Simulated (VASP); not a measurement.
# B5P in VASP: a series of runs

B5P is run at these levels: PBE; tasks: relaxation of cell and atoms, single point.

Program: VASP 6.6.1. These are calculated values, not measurements. Logs are shortened: lines on timing, memory, paths and dates and some standing lists are left out, and cuts for length are marked.

**1. The cell of the first run**

It takes space group P6/mmm (No. 191, hexagonal). The conventional cell has a = 4.477 Å, b = 4.477 Å, c = 3.676 Å, α = 90.00°, β = 90.00°, γ = 120.00°. B (site symmetry mmm) has 8 B at 2.24 to 2.25 Å and 4 P at 2.90 Å within 3.0 Å. B (site symmetry -6m2) has 9 B at 2.25 to 2.59 Å and 3 P at 2.59 Å within 3.0 Å. P (site symmetry 6/mmm) has 18 B at 2.59 to 2.90 Å within 3.4 Å.

The cell was built from a structure type or drawn by symmetry, and may not be a known phase.

**2. Relaxation of cell and atoms, PBE**

INCAR reads:

```
SYSTEM = B5P
PREC = Accurate ; ENCUT = 500
EDIFF = 1E-7 ; ISMEAR = 0
SIGMA = 0.2 ; LREAL = .FALSE.
LASPH = .TRUE. ; NELM = 120
ALGO = Normal ; ISIF = 3
LWAVE = .FALSE. ; LCHARG = .FALSE.
GGA = PE ; IBRION = 2
NSW = 36 ; EDIFFG = -0.08
GGA_COMPAT = .FALSE. ; NELMIN = 4
```

KPOINTS reads:

```
regular mesh
0
G
  4 4 4
  0 0 0
```

POSCAR reads:

```
B5P
1.0
    4.4774672400      0.0000000000      0.0000000000
   -2.2387336200      3.8776003800      0.0000000000
    0.0000000000      0.0000000000      3.6762654800
B P
5 1
Direct
    0.5000000000      0.0000000000      0.5000000000
    0.5000000000      0.5000000000      0.5000000000
    0.0000000000      0.5000000000      0.5000000000
    0.3333333300      0.6666666700      0.0000000000
    0.6666666700      0.3333333300      0.0000000000
    0.0000000000      0.0000000000      0.0000000000
```

Potentials or basis: VASP PAW PBE potentials, release 64 (B, P).

Launch:

```bash
> cat potpaw_PBE.64/B/POTCAR potpaw_PBE.64/P/POTCAR > POTCAR
> mpirun -np 1 vasp_std > vasp.out
```

OUTCAR:

```text
SYSTEM = B5P
   PREC = Accurate
   ENCUT = 500
   EDIFF = 1E-7
   ISMEAR = 0
   LREAL = .FALSE.
   LASPH = .TRUE.
   NELM = 120
   ISIF = 3
   GGA = PE
   IBRION = 2
   NSW = 36
   EDIFFG = -0.08
   NELMIN = 4

 ion  position               nearest neighbor table
   1  0.500  0.000  0.500-
   2  0.500  0.500  0.500-
   3  0.000  0.500  0.500-
   4  0.333  0.667  0.000-
   5  0.667  0.333  0.000-
   6  0.000  0.000  0.000-

  LATTYP: Found a hexagonal cell.
 ALAT       =     4.4774672400
 C/A-ratio  =     0.8210591575

  Lattice vectors:

 A1 = (   4.4774672400,   0.0000000000,   0.0000000000)
 A2 = (  -2.2387336200,   3.8776003800,   0.0000000000)
 A3 = (   0.0000000000,   0.0000000000,   3.6762654800)

Analysis of symmetry for initial positions (statically):
=====================================================================
 Subroutine PRICEL returns:
 Original cell was already a primitive cell.

 Routine SETGRP: Setting up the symmetry group for a
 hexagonal supercell.

 Subroutine GETGRP returns: Found 24 space group operations
 (whereof 24 operations were pure point group operations)
 out of a pool of 24 trial point group operations.

The static configuration has the point symmetry D_6h.

Analysis of symmetry for dynamics (positions and initial velocities):
=====================================================================
 Subroutine PRICEL returns:
 Original cell was already a primitive cell.

 Routine SETGRP: Setting up the symmetry group for a
 hexagonal supercell.

 Subroutine GETGRP returns: Found 24 space group operations
 (whereof 24 operations were pure point group operations)
 out of a pool of 24 trial point group operations.

The dynamic configuration has the point symmetry D_6h.

 Subroutine INISYM returns: Found 24 space group operations
 (whereof 24 operations are pure point group operations),
 and found     1 'primitive' translations

----------------------------------------------------------------------------------------

                                     Primitive cell

  volume of cell :      63.8267

  direct lattice vectors                    reciprocal lattice vectors
     4.477467240  0.000000000  0.000000000     0.223340551  0.128945727  0.000000000
    -2.238733620  3.877600380  0.000000000     0.000000000  0.257891454  0.000000000
     0.000000000  0.000000000  3.676265480     0.000000000  0.000000000  0.272015176

  length of vectors
     4.477467240  4.477467245  3.676265480     0.257891454  0.257891454  0.272015176

  position of ions in fractional coordinates (direct lattice)
     0.500000000  0.000000000  0.500000000
     0.500000000  0.500000000  0.500000000
     0.000000000  0.500000000  0.500000000
     0.333333330  0.666666670  0.000000000
     0.666666670  0.333333330  0.000000000
     0.000000000  0.000000000  0.000000000

  ion indices of the primitive-cell ions
   primitive index   ion index
                 1           1
                 2           2
                 3           3
                 4           4
                 5           5
                 6           6

----------------------------------------------------------------------------------------

 KPOINTS: regular mesh

Automatic generation of k-mesh.
 Grid dimensions read from file:
 generate k-points for:    4    4    4

 Generating k-lattice:

  Cartesian coordinates                     Fractional coordinates (reciprocal lattice)
     0.055835138  0.032236432  0.000000000     0.250000000  0.000000000  0.000000000
     0.000000000  0.064472863  0.000000000     0.000000000  0.250000000  0.000000000
     0.000000000  0.000000000  0.068003794     0.000000000  0.000000000  0.250000000

  Length of vectors
     0.064472864  0.064472863  0.068003794

  Shift w.r.t. Gamma in fractional coordinates (k-lattice)
     0.000000000  0.000000000  0.000000000

 Subroutine IBZKPT returns following result:
 ===========================================

 Found     12 irreducible k-points:

 Following reciprocal coordinates:
            Coordinates               Weight
  0.000000  0.000000  0.000000      1.000000
  0.250000 -0.000000  0.000000      6.000000
  0.500000 -0.000000  0.000000      3.000000
  0.250000  0.250000  0.000000      6.000000
  0.000000  0.000000  0.250000      2.000000
  0.250000 -0.000000  0.250000     12.000000
  0.500000 -0.000000  0.250000      6.000000
  0.250000  0.250000  0.250000     12.000000
  0.000000  0.000000  0.500000      1.000000
  0.250000 -0.000000  0.500000      6.000000
  0.500000 -0.000000  0.500000      3.000000
  0.250000  0.250000  0.500000      6.000000
   k-points           NKPTS =     12   k-points in BZ     NKDIM =     12   number of bands    NBANDS=     14
   number of dos      NEDOS =    301   number of ions     NIONS =      6
   total plane-waves  NPLWV =  36288
   dimension x,y,z NGX =    36 NGY =   36 NGZ =   28
   dimension x,y,z NGXF=    72 NGYF=   72 NGZF=   56
   ions per type =               5   1
   NGX,Y,Z   is equivalent  to a cutoff of  13.37, 13.37, 12.66 a.u.
   NGXF,Y,Z  is equivalent  to a cutoff of  26.73, 26.73, 25.32 a.u.
 SYSTEM =  B5P
   PREC   = accura    normal or accurate (medium, high low for compatibility)
   ISTART =      0    job   : 0-new  1-cont  2-samecut
   ICHARG =      2    charge: 1-file 2-atom 10-const
   ISPIN  =      1    spin polarized calculation?
   LNONCOLLINEAR =      F non collinear calculations
   LSORBIT =      F    spin-orbit coupling
   LASPH  =      T    aspherical Exc in radial PAW
   ENCUT  =  500.0 eV  36.75 Ry    6.06 a.u.   8.16  8.16  6.70*2*pi/ulx,y,z
   NELM   =    120;   NELMIN=  4; NELMDL= -5     # of ELM steps
   EDIFF  = 0.1E-06   stopping-criterion for ELM
   LREAL  =      F    real-space projection
   EDIFFG = -.8E-01   stopping-criterion for IOM
   NSW    =     36    number of steps for IOM
   IBRION =      2    ionic relax: 0-MD 1-quasi-New 2-CG
   NFREE  =      1    steps in history (QN), initial steepest desc. (CG)
   ISIF   =      3    stress and relaxation
   ISYM   =      2    0-nonsym 1-usesym 2-fastsym
   POTIM  = 0.5000    time-step for ionic-motion
   TEBEG  =    0.0;   TEEND  =   0.0 temperature during run
   PSTRESS=    0.0 pullay stress
   NELECT =      20.0000    total number of electrons
   NUPDOWN=      -1.0000    fix difference up-down
   EMIN   =  10.00;   EMAX   =-10.00  energy-range for DOS
   EFERMI =   0.00;   METHOD = LEGACY
   ISMEAR =     0;   SIGMA  =   0.20  broadening in eV -4-tet -1-fermi 0-gaus
   EFERMI_NEDOS =   21; number of points for ismear=-14 and -15
   IALGO  =     38    algorithm
   IMIX   =      4    mixing-type and parameters
     AMIX     =   0.40;   BMIX     =  1.00
     AMIX_MAG =   1.60;   BMIX_MAG =  1.00
  volume/ion in A,a.u.               =      10.64        71.79
  Fermi-wavevector in a.u.,A,eV,Ry     =   1.111947  2.101275 16.822596  1.236426
  Thomas-Fermi vector in A             =   2.248516
   LORBIT       =      0    0 simple, 1 ext, 2 COOP (PROOUT), +10 PAW based schemes
   GGA     = PE    functional components
   LHFCALC =     F    Hartree Fock is set to
   AEXX    =    0.0000 exact exchange contribution
   IVDW    =     0    specifies the selected vdW correction
   LEPSILON=     F    determine dielectric tensor
   LRPA    =     F    only Hartree local field effects (RPA)
 conjugate gradient relaxation of ions
 non-spin polarized calculation
 Gauss-broadening in eV      SIGMA  =   0.20
  energy-cutoff  :      500.00
  volume of cell :       63.83
 maximum number of plane-waves:      1639
 NGX is ok and might be reduce to    36
   NGX = 17   NGY = 17   NGZ = 13

--------------------------------------- Ionic step        1  -------------------------------------------

 number of electron      20.0000001 magnetization

 Free energy of the ion-electron system (eV)
  ---------------------------------------------------
  ext. energy  EPLUGINS =         0.00000000
  ---------------------------------------------------
  free energy    TOTEN  =       -27.42342574 eV

  energy without entropy =      -27.38038176  energy(sigma->0) =      -27.40190375

------------------------ aborting loop because EDIFF is reached ----------------------------------------

  FORCE on cell =-STRESS in cart. coord.  units (eV):
  Direction    XX          YY          ZZ          XY          YZ          ZX
  --------------------------------------------------------------------------------------
  -------------------------------------------------------------------------------------
  Total      -11.2677064    -11.2677065    -16.6577007     -0.0000000      0.0000000      0.0000000
  in kB     -282.8419178   -282.8419186   -418.1415301     -0.0000000      0.0000000      0.0000000
  external PRESSURE =    -327.9417888 kB  Pullay stress =       0.0000000 kB
[... 101 lines left out ...]
  FREE ENERGIE OF THE ION-ELECTRON SYSTEM (eV)
  ---------------------------------------------------
  free  energy   TOTEN  =       -30.2498761014 eV

  energy  without entropy=      -30.2099601500  energy(sigma->0) =      -30.22991813

 E-fermi :  10.0227     XC(G=0): -12.5338

 val. band max:        9.9844677921   @ k =   0.2500  -0.0000   0.0000
 cond. band min:      10.2169100460   @ k =   0.2500  -0.0000   0.5000
 fundamental gap:      0.2324422538
 Fermi energy:        10.0226709498

 k-point     1 :       0.0000    0.0000    0.0000
  band No.  band energies     occupation
      1      -7.9527      2.00000
      2      -0.4453      2.00000
      3       1.3777      2.00000
      4       1.6548      2.00000
      5       1.6548      2.00000
      6       1.8053      2.00000
      7       1.8053      2.00000
      8       4.8998      2.00000
      9      12.1861      0.00000
     10      12.5966      0.00000
     11      13.8564      0.00000
     12      13.8564      0.00000
     13      13.9821      0.00000
     14      14.4216      0.00000
[... 173 lines left out ...]
      1      -2.6298      2.00000
      2      -2.2765      2.00000
      3      -0.8680      2.00000
      4      -0.3663      2.00000
      5      -0.1371      2.00000
      6       1.4108      2.00000
      7       5.6209      2.00000
      8       6.8460      2.00000
      9       8.0082      2.00000
     10       8.5578      2.00000
     11      11.5541      0.00000
     12      11.8764      0.00000
     13      12.8754      0.00000
     14      12.8755      0.00000

[... ionic steps 4 to 9 ...]

--------------------------------------- Ionic step       10  -------------------------------------------

 number of electron      20.0000000 magnetization

------------------------ aborting loop because EDIFF is reached ----------------------------------------
[... 75 lines left out ...]
--------------------------------------- Ionic step       12  -------------------------------------------

 number of electron      20.0000000 magnetization

 Free energy of the ion-electron system (eV)
  ---------------------------------------------------
  ext. energy  EPLUGINS =         0.00000000
  ---------------------------------------------------
  free energy    TOTEN  =       -30.99943614 eV

  energy without entropy =      -30.97302294  energy(sigma->0) =      -30.98622954

 E-fermi :   9.3994     XC(G=0): -12.3287

 val. band max:        9.2369452688   @ k =   0.0000   0.0000   0.2500
 cond. band min:       9.4342178923   @ k =   0.2500  -0.0000   0.0000
 fundamental gap:      0.1972726235
 Fermi energy:         9.3993585633

 k-point     1 :       0.0000    0.0000    0.0000
  band No.  band energies     occupation
      1      -8.0256      2.00000
      2      -0.7481      2.00000
      3       0.7703      2.00000
      4       1.4189      2.00000
      5       1.4189      2.00000
      6       1.4420      2.00000
      7       1.4420      2.00000
      8       4.5461      2.00000
      9      11.5755      0.00000
     10      11.9415      0.00000
     11      13.1281      0.00000
     12      13.1574      0.00000
     13      13.1574      0.00000
     14      13.5513      0.00000
[... 218 lines left out ...]
  FREE ENERGIE OF THE ION-ELECTRON SYSTEM (eV)
  ---------------------------------------------------
  free  energy   TOTEN  =       -30.9994361384 eV

  energy  without entropy=      -30.9730229358  energy(sigma->0) =      -30.98622954

 reached required accuracy - stopping structural energy minimisation
```

Run time: 82 s. Hardware: 1 thread of Intel Xeon Platinum 8488C (Sapphire Rapids), shared host; peak memory 0.18 GiB.

What came out:

```
Free energy                           : -30.9994 eV
Relaxed volume                        : 7.69 Å³/atom
Relaxed cell                          : a = 4.332 Å, b = 4.332 Å, c = 2.840 Å, α = 90.00°, β = 90.00°, γ = 120.00°
Space group after relaxing (to 0.1 Å) : P6/mmm (No. 191)
Energy gained by relaxing             : 596.0 meV/atom
Ionic steps                           : 12
Pressure after relaxing               : -0.1 GPa
```

Step by step:
```csv
step,energy change (eV),largest force (eV/Å),pressure (GPa),volume (Å³)
1,0.0000,0.0000,-32.79,63.83
2,-2.8109,0.0000,-2.55,45.72
3,-2.8265,0.0000,1.39,44.79
4,-2.8262,0.0000,2.92,44.45
5,-2.9435,0.0000,3.42,44.40
6,-3.5126,0.0000,9.92,43.97
7,-3.4856,0.0000,7.13,44.13
8,-3.5179,0.0000,9.20,44.01
9,-3.5477,0.0000,-2.97,47.27
10,-3.5699,0.0000,1.63,45.95
11,-3.5749,0.0000,-0.76,46.24
12,-3.5760,0.0000,-0.05,46.15
```

Final structure:
```cif
data_structure
_symmetry_space_group_name_H-M 'P 1'
_symmetry_Int_Tables_number 1
_cell_length_a 4.3320
_cell_length_b 4.3320
_cell_length_c 2.8399
_cell_angle_alpha 90.000
_cell_angle_beta 90.000
_cell_angle_gamma 120.000
_cell_volume 46.15
loop_
_atom_site_label
_atom_site_type_symbol
_atom_site_fract_x
_atom_site_fract_y
_atom_site_fract_z
_atom_site_occupancy
B1 B 0.50000 0.00000 0.50000 1
B2 B 0.50000 0.50000 0.50000 1
B3 B 0.00000 0.50000 0.50000 1
B4 B 0.33333 0.66667 0.00000 1
B5 B 0.66667 0.33333 0.00000 1
P1 P 0.00000 0.00000 0.00000 1
```

Levels at points of the mesh, in eV from the Fermi level:
```
           k point  band 8  band 9  band 10  band 11  band 12  band 13
(0.00, 0.00, 0.00)   -4.85    2.18     2.54     3.73     3.76     3.76
(0.50, 0.00, 0.00)   -2.00   -1.89    -0.66     1.70     1.87     2.64
(0.00, 0.00, 0.50)   -3.91   -3.58    -3.51    -3.51    -2.86    -2.06
(0.50, 0.00, 0.50)   -4.82    0.95     1.33     1.75     1.90     1.92
```

Caveat: the k points lie up to 0.55 Å⁻¹ apart in the final cell; the volume moved by over 15 % at a fixed basis, so the end points are rough; the highest band isn't always empty, so the run may have too few bands.

**3. Relaxation of cell and atoms, PBE**

This run uses another cell than the first one, of 9.87 Å³/atom.

INCAR reads:

```
PREC = Accurate
ENCUT = 500
EDIFF = 1E-7
ISMEAR = 0
SIGMA = 0.2
LREAL = F
LASPH = T
NELM = 120
ALGO = Normal
ISIF = 3
LWAVE = F
LCHARG = F
GGA = PE
IBRION = 2
NSW = 36
EDIFFG = -0.08
GGA_COMPAT = F
NELMIN = 4
```

KPOINTS reads:

```
regular mesh
0
Gamma
  6 6 3
```

POSCAR reads:

```
B5P
1.0
    3.3240249500      0.0000000000      0.0000000000
   -1.6620124800      2.8786900500      0.0000000000
    0.0000000000      0.0000000000      6.1888788600
B P
5 1
Direct
    0.3333333300      0.6666666700      0.7023413500
    0.3333333300      0.6666666700      0.2976586500
    0.6666666700      0.3333333300      0.2976586500
    0.6666666700      0.3333333300      0.7023413500
    0.0000000000      0.0000000000      0.5000000000
    0.0000000000      0.0000000000      0.0000000000
```

Potentials or basis: VASP PAW PBE potentials, release 64 (B, P).

Launch:

```bash
> cat potpaw_PBE.64/B/POTCAR potpaw_PBE.64/P/POTCAR > POTCAR
> mpirun -np 1 vasp_std > vasp.out
```

Wall time 81 s (1 thread of Intel Xeon Platinum 8488C (Sapphire Rapids), shared host); peak memory 0.16 GiB.

The run converged. Its results:

```
Free energy                           : -33.5260 eV
Relaxed volume                        : 8.39 Å³/atom
Relaxed cell                          : a = 2.893 Å, b = 2.893 Å, c = 6.945 Å, α = 90.00°, β = 90.00°, γ = 120.00°
Space group after relaxing (to 0.1 Å) : P6/mmm (No. 191)
Energy gained by relaxing             : 449.3 meV/atom
Ionic steps                           : 14
Pressure after relaxing               : 0.1 GPa
Largest force after relaxing          : 0.017 eV/Å
Band gap on the k mesh                : zero (bands 10 and 11 overlap by 3.06 eV)
```

Forces in eV/Å, atoms in the order of the input:
```
B    0.000  0.000  0.017
B    0.000  0.000 -0.017
B    0.000  0.000 -0.017
B    0.000  0.000  0.017
B    0.000  0.000  0.000
P    0.000  0.000  0.000
```

Stress tensor (GPa, compression positive):
```
-0.14  0.00  0.00
 0.00 -0.14  0.00
 0.00  0.00  0.62
```

The path:
| step | energy change (eV) | largest force (eV/Å) | pressure (GPa) | volume (Å³) |
| --- | --- | --- | --- | --- |
| 1 | 0.0000 | 0.2627 | -28.92 | 59.22 |
| 2 | -2.2882 | 0.2903 | 13.25 | 44.96 |
| 3 | -2.2981 | 0.3329 | 9.69 | 45.62 |
| 4 | -2.5363 | 0.4253 | 8.89 | 46.83 |
| 5 | -2.5388 | 0.3690 | 8.80 | 46.72 |
| 6 | -2.6146 | 0.3220 | -2.67 | 49.73 |
| 7 | -2.6166 | 0.3293 | -1.19 | 49.30 |
| 8 | -2.6406 | 0.2796 | -1.01 | 49.39 |
| 9 | -2.6771 | 0.1807 | -0.09 | 49.60 |
| 10 | -2.6818 | 0.1242 | 2.95 | 49.99 |
| 11 | -2.6910 | 0.0721 | 1.20 | 49.77 |
| 12 | -2.6929 | 0.0190 | 1.80 | 49.85 |
| 13 | -2.6860 | 0.0814 | -2.78 | 51.29 |
| 14 | -2.6959 | 0.0168 | 0.11 | 50.36 |

Final structure:
```
B P
1.0
     2.89347    0.00000    0.00000
    -1.44673    2.50582    0.00000
     0.00000    0.00000    6.94524
B P
5 1
Direct
  0.33333 0.66667 0.68676
  0.33333 0.66667 0.31324
  0.66667 0.33333 0.31324
  0.66667 0.33333 0.68676
  0.00000 0.00000 0.50000
  0.00000 0.00000 0.00000
```

Levels at points of the mesh, in eV from the Fermi level:
```
           k point  band 5  band 6  band 7  band 8  band 9  band 10  band 11  band 12  band 13  band 14
(0.00, 0.00, 0.00)   -4.94   -0.49   -0.49    0.37    0.37     1.13     1.13     4.04     4.50     4.50
(0.50, 0.00, 0.00)   -8.06   -6.73   -4.78   -2.60   -0.81    -0.56    -0.29     0.48     1.74     2.31
```

Caveat: the k points lie up to 0.42 Å⁻¹ apart in the final cell, too coarse for converged energies and pressures of a metal.

(Continued in part 2 of 2.)

Refining the calculation:

There is a warning in the output of one of the VASP runs behind these results (B5P, PBE, 4×4×4 mesh):

```
Your highest band is occupied at some k-points! Unless you are
performing a calculation for an insulator or semiconductor, without
unoccupied bands, you have included TOO FEW BANDS!! Please increase
the parameter NBANDS in file INCAR to ensure that the highest band
is unoccupied at all k-points. It is always recommended to include
a few unoccupied bands to accelerate the convergence of
molecular-dynamics runs (even for insulators or semiconductors),
since the presence of unoccupied bands improves wavefunction
prediction and helps to suppress 'band-crossings'.
```

With 14 bands the highest one wasn't always empty. A run without an empty band can't tell whether further states should be occupied, and if they should, its results are off.

The run was repeated with this line in the INCAR, and nothing else changed:

```
NBANDS = 20
```

The warning no longer appears.

|  | first run | second run |
| --- | --- | --- |
| energy per atom, σ → 0 (eV) | -5.1644 | -5.1644 |
| relaxed volume per atom (Å³) | 7.69 | 7.69 |
| relaxed length of the first cell vector (Å) | 4.332 | 4.332 |
| relaxed length of the third cell vector (Å) | 2.840 | 2.840 |

Here the values hardly move, which could only be known by checking.

Both runs used VASP 6.6.1, the later one in a build with local bug fixes. The second took 120 s on one core of an Intel Xeon Platinum 8375C, on a shared host.
